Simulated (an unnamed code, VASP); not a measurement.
**Cross-check of SnS2 between VASP and the unnamed code**

One calculation is typed for both programs; each brings its own data sets. How far apart do they land? The cell is taken from a series of runs on this material, whose earlier steps may have relaxed, scaled, displaced or heated it; both programs get it as it stands.

Calculated with the unnamed code; plane waves, with VASP 6.6.1 beside it; PBE.

## (1) The structure

The cell holds 3 atoms: 1 Sn and 2 S. Cell: a = 3.701 Å, b = 3.619 Å, c = 29.504 Å, α = 90.0°, β = 90.0°, γ = 120.8°. Vacuum lies along c.

Structure file:

```cif
data_structure
_symmetry_space_group_name_H-M 'P 1'
_symmetry_Int_Tables_number 1
_cell_length_a 3.7015
_cell_length_b 3.6185
_cell_length_c 29.5040
_cell_angle_alpha 90.000
_cell_angle_beta 90.000
_cell_angle_gamma 120.761
_cell_volume 339.57
loop_
_atom_site_label
_atom_site_type_symbol
_atom_site_fract_x
_atom_site_fract_y
_atom_site_fract_z
_atom_site_occupancy
Sn1 Sn 0.00000 0.00000 0.33894 1
S2 S 0.33409 0.66818 0.38969 1
S3 S 0.66591 0.33182 0.28818 1
```

## (2) VASP: zone-centre phonons, PBE

Second derivatives magnify differences that forces hide, and they need a tight electronic threshold.

Lines of VASP's logs that name or quote its potential files are left out.

The input, INCAR:

```
SYSTEM = SnS2
PREC = Accurate
ENCUT = 500
EDIFF = 1E-08
NELM = 120
ISMEAR = 0
SIGMA = 0.01
LREAL = .FALSE.
ALGO = Normal
GGA = PE
NBANDS = 19
LORBIT = 11
LWAVE = .FALSE.
LCHARG = .FALSE.
ISIF = 2
LDIPOL = .TRUE.
IDIPOL = 3
DIPOL = 0.5 0.5 0.339
LVHAR = .TRUE.
IBRION = 8
LASPH = .TRUE.
GGA_COMPAT = .FALSE.
EFERMI = MIDGAP
NELMDL = -8
KPAR = 2
```

The input, POSCAR:

```
SnS2
1.0
    3.7014757281      0.0000000000      0.0000000000
   -1.8507378641      3.1094048517      0.0000000000
    0.0000000000      0.0000000000     29.5040000000
Sn S
1 2
Direct
    0.0000000000      0.0000000000      0.3389370933
    0.3340922109      0.6681844219      0.3896942428
    0.6659077891      0.3318155781      0.2881799438
```

The input, KPOINTS:

```
Automatic mesh
0
Gamma
9 9 1
0 0 0
```

Potentials, in the order of the species: Sn_d and S (PBE family, release 64).

Started as:

```bash
mpirun -np 2 vasp_std
```

Numbers of over 12 decimals in the logs are rounded to 6 here.

The program printed:

```text
[banner, memory and clock lines left out]
running    2 mpi-ranks, on    1 nodes
 distrk:  each k-point on    1 cores,    2 groups
 distr:  one band on    1 cores,    1 groups

 POSCAR found type information on POSCAR SnS
 POSCAR found :  2 types and       3 ions
 LDA part: xc-table for (Slater+PW92), standard interpolation
 POSCAR, INCAR and KPOINTS ok, starting setup
 FFT: planning ... GRIDC
 FFT: planning ... GRID_SOFT
 FFT: planning ... GRID
 WAVECAR not read
 entering main loop
       N       E                     dE             d eps       ncg     rms          rms(c)
DAV:   1     0.181296158271E+03    0.18130E+03   -0.10385E+04  1150   0.100E+03
DAV:   2     0.985021669725E+01   -0.17145E+03   -0.16629E+03  1258   0.222E+02
DAV:   3    -0.130933214712E+02   -0.22944E+02   -0.22760E+02  1255   0.925E+01
DAV:   4    -0.136946426015E+02   -0.60132E+00   -0.60032E+00  1386   0.181E+01
DAV:   5    -0.137050957746E+02   -0.10453E-01   -0.10452E-01  1460   0.238E+00
DAV:   6    -0.137053864701E+02   -0.29070E-03   -0.29069E-03  1420   0.304E-01
DAV:   7    -0.137053910083E+02   -0.45382E-05   -0.45382E-05  1472   0.378E-02
DAV:   8    -0.137053911270E+02   -0.11875E-06   -0.11869E-06  1433   0.569E-03    0.842E+00
DAV:   9    -0.132158393803E+02    0.48955E+00   -0.11027E+00  1452   0.112E+01    0.616E+00
DAV:  10    -0.132046771638E+02    0.11162E-01   -0.49653E-01  1219   0.468E+00    0.910E-01
DAV:  11    -0.131886077472E+02    0.16069E-01   -0.86286E-02  1363   0.287E+00    0.715E-01
DAV:  12    -0.131890908561E+02   -0.48311E-03   -0.53915E-03  1071   0.478E-01    0.167E-01
DAV:  13    -0.131891066873E+02   -0.15831E-04   -0.64798E-04  1367   0.253E-01    0.108E-01
DAV:  14    -0.131891665231E+02   -0.59836E-04   -0.12641E-04  1160   0.725E-02    0.364E-02
[...]
DAV:  22    -0.131893406358E+02   -0.41748E-05   -0.59497E-08  1054   0.850E-04    0.101E-03
DAV:  23    -0.131893426279E+02   -0.19921E-05   -0.41418E-08  1080   0.629E-04    0.600E-04
DAV:  24    -0.131893436205E+02   -0.99260E-06   -0.11964E-08  1021   0.470E-04    0.155E-04
DAV:  25    -0.131893439420E+02   -0.32144E-06   -0.18182E-09  1133   0.185E-04    0.131E-04
DAV:  26    -0.131893442507E+02   -0.30879E-06   -0.22521E-09  1038   0.166E-04    0.828E-05
DAV:  27    -0.131893443618E+02   -0.11109E-06   -0.50267E-10  1075   0.120E-04    0.355E-05
DAV:  28    -0.131893444124E+02   -0.50546E-07   -0.99683E-11  1042   0.646E-05    0.226E-05
DAV:  29    -0.131893444198E+02   -0.74633E-08    0.24063E-10  1001   0.290E-05
   1 F= -.13189344E+02 E0= -.13189344E+02  d E =0.000000E+00
 Linear response reoptimize wavefunctions to high precision
DAV:   1    -0.131893444222E+02   -0.23683E-08    0.27679E-10   997   0.224E-05
DAV:   2    -0.131893444222E+02    0.21828E-10    0.28383E-10   759   0.850E-06
 Linear response DOF=           6
 Linear response progress:
  Degree of freedom:   1/  6
       N       E                     dE             d eps       ncg     rms          rms(c)
RMM:   1    -0.206896754748E+00   -0.20690E+00    0.95710E-01  1139   0.141E+01
RMM:   2    -0.212196370286E+00   -0.52996E-02   -0.15449E-02  1716   0.972E-01    0.993E-02
RMM:   3    -0.212054472286E+00    0.14190E-03   -0.13601E-03  1843   0.256E-01    0.562E-02
RMM:   4    -0.211724924259E+00    0.32955E-03   -0.14911E-04  1862   0.894E-02    0.222E-02
RMM:   5    -0.211612531094E+00    0.11239E-03   -0.25438E-05  1887   0.354E-02    0.634E-03
RMM:   6    -0.211617167185E+00   -0.46361E-05   -0.30752E-06  2040   0.133E-02    0.211E-03
RMM:   7    -0.211624854632E+00   -0.76874E-05   -0.58777E-07  2059   0.506E-03    0.492E-04
RMM:   8    -0.211628711797E+00   -0.38572E-05   -0.86057E-08  2119   0.214E-03    0.710E-05
RMM:   9    -0.211629155948E+00   -0.44415E-06   -0.10595E-07  2078   0.890E-04    0.342E-05
RMM:  10    -0.211629189942E+00   -0.33994E-07    0.60543E-08  2146   0.401E-04    0.247E-05
RMM:  11    -0.211629208164E+00   -0.18222E-07    0.83469E-08  2097   0.202E-04    0.930E-06
RMM:  12    -0.211629073142E+00    0.13502E-06    0.58955E-08  2109   0.110E-04    0.216E-06
RMM:  13    -0.211629061617E+00    0.11525E-07    0.44830E-08  2167   0.656E-05    0.479E-06
RMM:  14    -0.211629063111E+00   -0.14947E-08    0.27392E-08  2033   0.439E-05    0.650E-06
 first order change of Fermi-energy   0.81418E-04
[...]
RMM:   5    -0.211161674976E+00    0.10579E-03   -0.24344E-05  1943   0.345E-02    0.679E-03
RMM:   6    -0.211161639476E+00    0.35500E-07   -0.27846E-06  2081   0.132E-02    0.304E-03
RMM:   7    -0.211169607755E+00   -0.79683E-05   -0.44571E-07  2061   0.510E-03    0.607E-04
RMM:   8    -0.211173726323E+00   -0.41186E-05   -0.42278E-08  2126   0.204E-03    0.240E-04
RMM:   9    -0.211174379486E+00   -0.65316E-06    0.78687E-08  2060   0.886E-04    0.876E-05
RMM:  10    -0.211174421817E+00   -0.42331E-07    0.85212E-08  2158   0.401E-04    0.471E-05
RMM:  11    -0.211174622959E+00   -0.20114E-06    0.13392E-07  2088   0.185E-04    0.164E-05
RMM:  12    -0.211174619115E+00    0.38437E-08    0.88194E-08  2110   0.994E-05    0.100E-05
 first order change of Fermi-energy   0.28791E-03
 force on displaced ion       1 direction 2 :   0.000  -6.479  -0.739
 Linear response progress:
  Degree of freedom:   3/  6
       N       E                     dE             d eps       ncg     rms          rms(c)
[...]
RMM:  22    -0.229458377569E+00   -0.77815E-08   -0.99206E-07  1927   0.262E-05    0.848E-07
RMM:  23    -0.229458385777E+00   -0.82080E-08   -0.10361E-06  2029   0.202E-05    0.131E-06
RMM:  24    -0.229458405348E+00   -0.19571E-07   -0.10527E-06  1811   0.189E-05    0.685E-07
RMM:  25    -0.229458417565E+00   -0.12218E-07   -0.10581E-06  1636   0.180E-05    0.388E-07
RMM:  26    -0.229458427959E+00   -0.10393E-07   -0.10629E-06  1745   0.183E-05    0.559E-07
RMM:  27    -0.229458428022E+00   -0.63473E-10   -0.10683E-06  1345   0.174E-05    0.149E-07
RMM:  28    -0.229458428162E+00   -0.14006E-09   -0.10812E-06  1275   0.173E-05    0.857E-08
 first order change of Fermi-energy   0.17410E+00
 force on displaced ion       1 direction 3 :   0.000  -0.755 -12.337
 Linear response progress:
  Degree of freedom:   4/  6
       N       E                     dE             d eps       ncg     rms          rms(c)
RMM:   1    -0.101847726778E+00   -0.10185E+00    0.14886E-02  3602   0.186E+00
RMM:   2    -0.101087563872E+00    0.76016E-03   -0.34486E-03  2798   0.385E-01    0.126E-01
RMM:   3    -0.101467348588E+00   -0.37978E-03   -0.37715E-04  2975   0.122E-01    0.572E-02
RMM:   4    -0.101842781364E+00   -0.37543E-03   -0.94127E-05  3078   0.581E-02    0.150E-02
RMM:   5    -0.101921511361E+00   -0.78730E-04   -0.75602E-06  3207   0.192E-02    0.725E-03
RMM:   6    -0.101902765517E+00    0.18746E-04   -0.11811E-06  3168   0.622E-03    0.330E-03
RMM:   7    -0.101916565761E+00   -0.13800E-04   -0.16360E-06  3183   0.267E-03    0.337E-04
RMM:   8    -0.101913994705E+00    0.25711E-05   -0.35255E-07  3373   0.819E-04    0.195E-04
RMM:   9    -0.101913259574E+00    0.73513E-06    0.24781E-07  3318   0.297E-04    0.350E-05
RMM:  10    -0.101913803649E+00   -0.54407E-06   -0.60943E-07  3426   0.131E-04    0.247E-05
RMM:  11    -0.101913823358E+00   -0.19709E-07    0.62716E-07  3514   0.681E-05    0.934E-06
RMM:  12    -0.101913790605E+00    0.32753E-07   -0.17564E-07  3504   0.451E-05    0.322E-06
RMM:  13    -0.101913794235E+00   -0.36300E-08   -0.27267E-07  3160   0.370E-05    0.149E-06
RMM:  14    -0.101913801048E+00   -0.68131E-08   -0.16959E-07  2533   0.346E-05    0.257E-07
RMM:  15    -0.101913800282E+00    0.76634E-09   -0.20220E-07  2234   0.342E-05    0.731E-08
 first order change of Fermi-energy  -0.10436E-03
 force on displaced ion       2 direction 1 :  -3.407  -0.003   0.000
 Linear response progress:
  Degree of freedom:   5/  6
       N       E                     dE             d eps       ncg     rms          rms(c)
RMM:   1    -0.101446267700E+00   -0.10145E+00    0.11590E-02  2189   0.188E+00
RMM:   2    -0.100446798561E+00    0.99947E-03   -0.32483E-03  1716   0.385E-01    0.126E-01
RMM:   3    -0.100849462702E+00   -0.40266E-03   -0.36377E-04  1810   0.122E-01    0.573E-02
[... 3 lines left out ...]
RMM:   7    -0.101312141995E+00   -0.12821E-04   -0.20780E-07  1917   0.257E-03    0.311E-04
RMM:   8    -0.101310368036E+00    0.17740E-05   -0.26946E-08  2070   0.821E-04    0.177E-04
RMM:   9    -0.101309798990E+00    0.56905E-06    0.33071E-07  2026   0.255E-04    0.481E-05
RMM:  10    -0.101310160500E+00   -0.36151E-06    0.98151E-09  2031   0.120E-04    0.333E-05
RMM:  11    -0.101310302526E+00   -0.14203E-06    0.27365E-07  2134   0.594E-05    0.154E-05
RMM:  12    -0.101310223992E+00    0.78533E-07    0.18314E-07  2018   0.480E-05    0.503E-06
RMM:  13    -0.101310258259E+00   -0.34266E-07    0.44579E-08  2127   0.310E-05    0.357E-06
RMM:  14    -0.101310284888E+00   -0.26630E-07    0.17189E-08  1894   0.369E-05    0.361E-06
RMM:  15    -0.101310272146E+00    0.12743E-07    0.69222E-08  1958   0.264E-05    0.197E-06
RMM:  16    -0.101310262643E+00    0.95023E-08   -0.37133E-08  1890   0.225E-05    0.802E-07
 first order change of Fermi-energy  -0.19635E+00
 force on displaced ion       2 direction 2 :   0.000  -3.768  -0.265
 Linear response progress:
  Degree of freedom:   6/  6
       N       E                     dE             d eps       ncg     rms          rms(c)
RMM:   1    -0.166461109823E+00   -0.16646E+00   -0.12671E-01  2278   0.218E+00
RMM:   2    -0.134445857671E+00    0.32015E-01   -0.12582E-02  1953   0.625E-01    0.229E-01
RMM:   3    -0.132897672082E+00    0.15482E-02   -0.26619E-03  1822   0.222E-01    0.114E-01
RMM:   4    -0.132788252765E+00    0.10942E-03   -0.32080E-04  1838   0.970E-02    0.453E-02
RMM:   5    -0.132923582443E+00   -0.13533E-03   -0.58773E-05  1978   0.404E-02    0.232E-02
RMM:   6    -0.133113257419E+00   -0.18967E-03   -0.21046E-05  1925   0.230E-02    0.746E-03
RMM:   7    -0.133183235142E+00   -0.69978E-04   -0.28669E-06  1970   0.726E-03    0.275E-03
RMM:   8    -0.133219800948E+00   -0.36566E-04   -0.99009E-07  1874   0.390E-03    0.134E-03
RMM:   9    -0.133267890936E+00   -0.48090E-04   -0.10247E-06  1935   0.346E-03    0.102E-03
RMM:  10    -0.133293781963E+00   -0.25891E-04    0.37264E-06  1888   0.267E-03    0.723E-04
RMM:  11    -0.133303032085E+00   -0.92501E-05    0.14511E-06  2005   0.119E-03    0.219E-04
RMM:  12    -0.133307792785E+00   -0.47607E-05    0.50017E-07  1960   0.124E-03    0.126E-04
RMM:  13    -0.133306132330E+00    0.16605E-05    0.28931E-07  1995   0.536E-04    0.876E-05
RMM:  14    -0.133305209611E+00    0.92272E-06   -0.60555E-07  1981   0.423E-04    0.693E-05
[...]
RMM:  20    -0.133302696277E+00   -0.60906E-07    0.24895E-09  1931   0.338E-05    0.118E-06
RMM:  21    -0.133302785609E+00   -0.89332E-07    0.49770E-08  1890   0.307E-05    0.841E-07
RMM:  22    -0.133302870556E+00   -0.84947E-07    0.49576E-08  1911   0.285E-05    0.713E-07
RMM:  23    -0.133302936126E+00   -0.65570E-07    0.64446E-08  1891   0.276E-05    0.394E-07
RMM:  24    -0.133302956186E+00   -0.20060E-07    0.10059E-07  1739   0.260E-05    0.291E-07
RMM:  25    -0.133302959125E+00   -0.29393E-08    0.22722E-07  1545   0.254E-05    0.151E-07
RMM:  26    -0.133302960535E+00   -0.14100E-08    0.50512E-07  1513   0.255E-05    0.144E-07
RMM:  27    -0.133302961485E+00   -0.94960E-09    0.38163E-07  1455   0.254E-05    0.970E-08
 first order change of Fermi-energy   0.21938E+00
 force on displaced ion       2 direction 3 :   0.000  -0.269 -11.770
 Linear response finished
```

OUTCAR, selected parts (step 2):

```text
ion  position               nearest neighbor table
   1  0.000  0.000  0.339-   3 2.56   2 2.56   3 2.59   2 2.59   3 2.59   2 2.59
   2  0.334  0.668  0.390-   1 2.56   1 2.59   1 2.59
   3  0.666  0.332  0.288-   1 2.56   1 2.59   1 2.59

  LATTYP: Found a base centered orthorhombic cell.
 ALAT       =     3.7014757281
 B/A-ratio  =     1.6800892834
 C/A-ratio  =     7.9708749070

 Subroutine GETGRP returns: Found  4 space group operations
 (whereof  2 operations were pure point group operations)

The static configuration has the point symmetry C_1h.
 The point group associated with its full space group is C_2h.

 Found     25 irreducible k-points:

   k-points           NKPTS =     25   k-points in BZ     NKDIM =     25   number of bands    NBANDS=     19

   dimension x,y,z NGX =    28 NGY =   28 NGZ =  216
   dimension x,y,z NGXF=    56 NGYF=   56 NGZF=  432

   ENCUT  =  500.0 eV  36.75 Ry    6.06 a.u.   6.75  6.60 53.79*2*pi/ulx,y,z

   NELECT =      26.0000    total number of electrons

 k-points in reciprocal lattice and weights: Automatic mesh
   0.00000000  0.00000000  0.00000000       0.012
   0.11111111 -0.00000000  0.00000000       0.049
   0.22222222 -0.00000000  0.00000000       0.049
   0.33333333  0.00000000  0.00000000       0.049
   0.44444444 -0.00000000  0.00000000       0.049
   0.00000000  0.11111111  0.00000000       0.025
   0.11111111  0.11111111  0.00000000       0.049
   0.22222222  0.11111111  0.00000000       0.049
   0.33333333  0.11111111  0.00000000       0.049
[...]
0.00000000  0.44444444  0.00000000       0.025
   0.11111111  0.44444444  0.00000000       0.025

 dipolmoment           0.000000      0.000000      0.000000 electrons x Angstroem

 average (electrostatic) potential at core
       1-110.8271       2 -94.7638       3 -94.7638

  Total        0.3585976      1.5751406     -0.0461429     -0.0000000     -0.0041526      0.0000000
  in kB        1.6919395      7.4318484     -0.2177119     -0.0000000     -0.0195930      0.0000000
  external PRESSURE =       2.9686920 kB  Pullay stress =       0.0000000 kB

  energy-cutoff  :      500.00
  volume of cell :      339.57
      direct lattice vectors                 reciprocal lattice vectors
     3.701475728  0.000000000  0.000000000     0.270162517  0.160802476  0.000000000
    -1.850737864  3.109404852  0.000000000     0.000000000  0.321604953  0.000000000
     0.000000000  0.000000000 29.504000000     0.000000000  0.000000000  0.033893709

 POSITION                                       TOTAL-FORCE (eV/Angst)
 -----------------------------------------------------------------------------------
      0.00000      0.00000     10.00000         0.000000     -0.000000      0.000000
     -0.00000      2.07766     11.49754         0.000000     -0.001431     -0.007385
      1.85074      1.03175      8.50246        -0.000000      0.001431      0.007385
 -----------------------------------------------------------------------------------
    total drift:                               -0.000000      0.000000      0.000079

 Eigenvectors and eigenvalues of the dynamical matrix
 ----------------------------------------------------

   1 f  =   11.158106 THz    70.108447 2PiTHz  372.194352 cm-1    46.146198 meV
             X         Y         Z           dx          dy          dz
      0.000000  0.000000 10.000000     0.000000   -0.029331   -0.469613
     -0.000000  2.077656 11.497539    -0.000000    0.028142    0.623306
      1.850738  1.031749  8.502461    -0.000000    0.028142    0.623306

   2 f  =    9.120582 THz    57.306306 2PiTHz  304.229866 cm-1    37.719679 meV
             X         Y         Z           dx          dy          dz
      0.000000  0.000000 10.000000    -0.000000   -0.000000    0.000000
     -0.000000  2.077656 11.497539    -0.000000    0.018006    0.706877
      1.850738  1.031749  8.502461     0.000000   -0.018006   -0.706877

   3 f  =    6.164388 THz    38.731994 2PiTHz  205.621859 cm-1    25.493850 meV
             X         Y         Z           dx          dy          dz
      0.000000  0.000000 10.000000     0.000000   -0.590100    0.008985
     -0.000000  2.077656 11.497539    -0.000000    0.569683   -0.036220
      1.850738  1.031749  8.502461    -0.000000    0.569683   -0.036220

   4 f  =    5.736280 THz    36.042111 2PiTHz  191.341709 cm-1    23.723338 meV
             X         Y         Z           dx          dy          dz
      0.000000  0.000000 10.000000    -0.594639   -0.000000    0.000000
     -0.000000  2.077656 11.497539     0.568509    0.000000   -0.000000
      1.850738  1.031749  8.502461     0.568509    0.000000   -0.000000

   5 f  =    5.704651 THz    35.843376 2PiTHz  190.286659 cm-1    23.592528 meV
             X         Y         Z           dx          dy          dz
      0.000000  0.000000 10.000000    -0.000000    0.000000   -0.000000
     -0.000000  2.077656 11.497539     0.000000   -0.706877    0.018006
      1.850738  1.031749  8.502461    -0.000000    0.706877   -0.018006

   6 f  =    5.537134 THz    34.790841 2PiTHz  184.698921 cm-1    22.899737 meV
             X         Y         Z           dx          dy          dz
      0.000000  0.000000 10.000000    -0.000000    0.000000    0.000000
     -0.000000  2.077656 11.497539     0.707107    0.000000   -0.000000
      1.850738  1.031749  8.502461    -0.707107   -0.000000    0.000000

   7 f/i=    0.010147 THz     0.063756 2PiTHz    0.338471 cm-1     0.041965 meV
             X         Y         Z           dx          dy          dz
      0.000000  0.000000 10.000000    -0.000000   -0.806731   -0.000831
     -0.000000  2.077656 11.497539    -0.000000   -0.417843   -0.000429
      1.850738  1.031749  8.502461    -0.000000   -0.417843   -0.000429

   8 f/i=    0.017079 THz     0.107313 2PiTHz    0.569709 cm-1     0.070635 meV
             X         Y         Z           dx          dy          dz
      0.000000  0.000000 10.000000     0.803993   -0.000000   -0.000000
     -0.000000  2.077656 11.497539     0.420473   -0.000000   -0.000000
      1.850738  1.031749  8.502461     0.420473   -0.000000   -0.000000

   9 f/i=    1.626584 THz    10.220128 2PiTHz   54.256997 cm-1     6.727007 meV
             X         Y         Z           dx          dy          dz
      0.000000  0.000000 10.000000     0.000000   -0.010356    0.882826
     -0.000000  2.077656 11.497539    -0.000000    0.008778    0.331931
      1.850738  1.031749  8.502461    -0.000000    0.008778    0.331931

 ELASTIC MODULI CONTR FROM IONIC RELAXATION (kBar)
 Direction    XX          YY          ZZ          XY          YZ          ZX
 --------------------------------------------------------------------------------
 XX         -62.1415    -61.7509   -131.6764      0.0000      0.7887     -0.0000
 YY         -61.7509    -64.8415   -132.0597      0.0000    -14.0848      0.0000
 ZZ        -131.6764   -132.0597   -279.4408      0.0000     -3.5049      0.0000
 XY           0.0000      0.0000      0.0000     -0.0817      0.0000     -2.7814
 YZ           0.7887    -14.0848     -3.5049      0.0000    -63.5596      0.0000
 ZX          -0.0000      0.0000      0.0000     -2.7814      0.0000    -94.6964
 --------------------------------------------------------------------------------

 vacuum level on the upper side and lower side of the slab         2.250         2.250
```

The gap is read on the k-mesh alone, so it is an upper bound where the band edges lie off the mesh. Energies printed during the response cycles are not total energies of the cell.

## Rerun: the dipole correction in a response run

The input of VASP's phonon run in step 2 combines linear response (IBRION = 8) with the dipole correction (LDIPOL). VASP doesn't warn of that, but in this version the combination can spoil the modes that move atoms along the normal. The modes show it: a free slab can be moved in any direction at no cost, so three of them must be zero, yet only two lie within 10 cm⁻¹ of zero.

The rerun leaves the dipole correction out. Changes to INCAR:

```diff
-LDIPOL = .TRUE.
-IDIPOL = 3
-DIPOL = 0.5 0.5 0.339
-LVHAR = .TRUE.
-KPAR = 2
+KPAR = 4
```

KPAR shares the k points among the ranks. The runs side by side:

| run | LDIPOL |
| --- | --- |
| first run | on |
| rerun | off |
| finite displacements | on |

The modes in cm⁻¹, with imaginary ones negative and each column sorted, so that a row need not be the same vibration throughout:

| no. | first run | rerun | finite displacements |
| --- | --- | --- | --- |
| 1 | -54.3 | -0.6 | -0.4 |
| 2 | -0.6 | -0.3 | -0.1 |
| 3 | -0.3 | -0.2 | 0.0 |
| 4 | 184.7 | 184.7 | 184.8 |
| 5 | 190.3 | 190.3 | 190.1 |
| 6 | 191.3 | 191.3 | 191.1 |
| 7 | 205.6 | 205.5 | 205.8 |
| 8 | 304.2 | 304.0 | 303.9 |
| 9 | 372.2 | 354.6 | 355.1 |

Finite displacements (IBRION = 6) are an independent check, and do work with the dipole correction. Row by row, the rerun and that check differ by at most 0.5 cm⁻¹. The first run was on 2 MPI ranks of AMD EPYC 9R45 (Zen 5), shared host. The new runs used another build of VASP 6.6.1, on 4 MPI ranks of AMD EPYC (Zen 4) in a virtual machine, shared host.

Row by row, the first run and the rerun differ most at no. 1 (-54.3 against -0.6 cm⁻¹) and no. 9 (372.2 against 354.6 cm⁻¹). The new values replace the first ones. The other numbers above are still those of the first settings.

(Continued in part 2 of 2.)

[Lines on the potential files, build, host, timing and source positions are cut from VASP's logs without a mark.]

[Logs are printed without paths, hosts, clocks, repeated set-up lines and the standing remarks that a program may print on its own settings, such as how far it seeks lower states.]

[Hosts, paths, dates, database ids (printed as entryN), source tags and the programs' standing remarks are cut or masked in the printed files.]

[VASP runs that did not converge can be left out without a line of their own.]
